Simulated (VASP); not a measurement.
YHf3:

```xyz
4
Lattice="4.6250 0.0000 0.0000 0.0000 4.6250 0.0000 0.0000 0.0000 4.6250" Properties=species:S:1:pos:R:3 pbc="T T T"
Y     0.0000    0.0000    0.0000
Hf    0.0000    2.3125    2.3125
Hf    2.3125    0.0000    2.3125
Hf    2.3125    2.3125    0.0000
```

- Program: VASP 6.6.1
- Task: relaxation of cell and atoms
- Functional: PBEsol
- Potentials or basis: VASP PAW PBE potentials, release 64 (Y_sv, Hf_pv)
- Cutoff: 500 eV
- k mesh: 5 × 5 × 5
- Occupations: fermi-dirac, width 0.1 eV
- Spin: no spin polarisation

At the start: pressure -5.1 GPa; volume 24.73 Å³/atom.

Q: Where does the relaxation end?

A: Over 3 steps the energy falls by 26.9 meV/atom and the volume is 23.13 Å³/atom (-6.5 %); space group Pm-3m (No. 221, to 0.1 Å) before and after.

The path:
```csv
step,energy change (eV),largest force (eV/Å),pressure (GPa),volume (Å³)
1,0.0000,0.0000,-5.10,98.93
2,-0.0482,0.0000,4.46,88.08
3,-0.1075,0.0000,-0.03,92.52
```

Final structure:
```cif
data_structure
_symmetry_space_group_name_H-M 'P 1'
_symmetry_Int_Tables_number 1
_cell_length_a 4.5228
_cell_length_b 4.5228
_cell_length_c 4.5228
_cell_angle_alpha 90.000
_cell_angle_beta 90.000
_cell_angle_gamma 90.000
_cell_volume 92.52
loop_
_atom_site_label
_atom_site_type_symbol
_atom_site_fract_x
_atom_site_fract_y
_atom_site_fract_z
_atom_site_occupancy
Y1 Y 0.00000 0.00000 0.00000 1
Hf1 Hf 0.00000 0.50000 0.50000 1
Hf2 Hf 0.50000 0.00000 0.50000 1
Hf3 Hf 0.50000 0.50000 0.00000 1
```

Caveat: the highest band isn't always empty, so the run may have too few bands; the PAW data sets were made with another functional, which shifts forces and pressure a little.

Time and hardware: the PBEsol cell relaxation behind this (4 atoms in its input) took 92 s of wall time on one MPI rank of Intel Xeon (Emerald Rapids). The command was `mpirun -np 1 vasp_std > vasp.out`. The host was shared, so the time is rough.

A second look at the settings:

There is a warning in the output of the VASP run above:

```
Your highest band is occupied at some k-points! Unless you are
performing a calculation for an insulator or semiconductor, without
unoccupied bands, you have included TOO FEW BANDS!! Please increase
the parameter NBANDS in file INCAR to ensure that the highest band
is unoccupied at all k-points. It is always recommended to include
a few unoccupied bands to accelerate the convergence of
molecular-dynamics runs (even for insulators or semiconductors),
since the presence of unoccupied bands improves wavefunction
prediction and helps to suppress 'band-crossings'.
```

With 24 bands the highest one wasn't always empty. A run without an empty band can't tell whether further states should be occupied, and if they should, its results are off.

So the calculation was run again with this line in the INCAR, all else as before:

```
NBANDS = 34
```

The warning no longer appears.

|  | first run | second run |
| --- | --- | --- |
| relaxed volume per atom (Å³) | 23.13 | 23.13 |
| relaxed length of the first cell vector (Å) | 4.523 | 4.523 |

Here the values hardly move, which could only be known by checking.

Both runs used VASP 6.6.1, the later one in a build with local bug fixes. The second took 82 s on one core of an Intel Xeon Platinum 8259CL, on a shared host.
